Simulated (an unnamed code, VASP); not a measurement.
## One calculation of SiGe4, two programs

```xyz
5
Lattice="2.8318 0.0000 0.0000 -1.4159 2.4524 0.0000 0.0000 0.0000 13.2959" Properties=species:S:1:pos:R:3 pbc="T T T"
Si    0.0000    0.0000    6.6480
Ge    0.0000    0.0000    9.3071
Ge    0.0000    0.0000   11.9663
Ge    0.0000    0.0000    1.3296
Ge    0.0000    0.0000    3.9888
```

Alike in both runs: task relaxation of cell and atoms; functional PBE; k mesh 6 × 6 × 2; occupations gaussian, width 0.1 eV; no spin polarisation.

|  | VASP | unnamed code |
| --- | --- | --- |
| version | VASP 6.6.1 | unnamed code |
| potentials or method | VASP PAW PBE potentials, release 64 (Si, Ge_d), cutoff 600 eV | scalar-relativistic, plane waves, PAW |
| valence electrons in the cell | 60 | 60 |

|  | VASP | unnamed code | unnamed code less VASP |
| --- | --- | --- | --- |
| gap on the k mesh at the Fermi level, each at its own relaxed structure (eV) | none | none | - |
| relaxed volume (Å³/atom) | 18.78 | 18.76 | -0.015 |
| relaxed cell length with the largest relative difference (Å) | 13.768 | 13.757 | -0.0107 |

A gap of «none» marks a metal or a gap that the smearing closes.

The k mesh is coarse, so the values compare programs but aren't converged. Noted on VASP's run: too few bands were computed for a metal, which may touch its energy and stress.

Cost of the runs:

- unnamed code: 20 s of wall time on 1 thread of an Intel Xeon at 2.7 GHz, started by `dft run input.yaml --threads 1 --pin off --max-ram 2560MiB --backend cpu --events-out ev --progress --plain --runs-dir out`.

Each run was timed once on a shared host, so it is rough. The unnamed code's time covers its whole relaxation, of 5 steps. The unnamed code was a development build. These times show the scale of the cost.

Follow-up:

The output of the VASP run above holds a warning:

```
Your highest band is occupied at some k-points! Unless you are
performing a calculation for an insulator or semiconductor, without
unoccupied bands, you have included TOO FEW BANDS!! Please increase
the parameter NBANDS in file INCAR to ensure that the highest band
is unoccupied at all k-points. It is always recommended to include
a few unoccupied bands to accelerate the convergence of
molecular-dynamics runs (even for insulators or semiconductors),
since the presence of unoccupied bands improves wavefunction
prediction and helps to suppress 'band-crossings'.
```

With 36 bands the highest one wasn't always empty. A run without an empty band can't tell whether further states should be occupied, and if they should, its results are off.

So the calculation was run again with this line in the INCAR, and nothing else changed:

```
NBANDS = 51
```

The warning no longer appears.

|  | first run | second run |
| --- | --- | --- |
| relaxed volume per atom (Å³) | 18.78 | 18.78 |
| relaxed length of the third cell vector (Å) | 13.768 | 13.769 |

Here the values hardly move, which could only be known by checking.

Both runs used VASP 6.6.1, the later one in a build with local bug fixes.
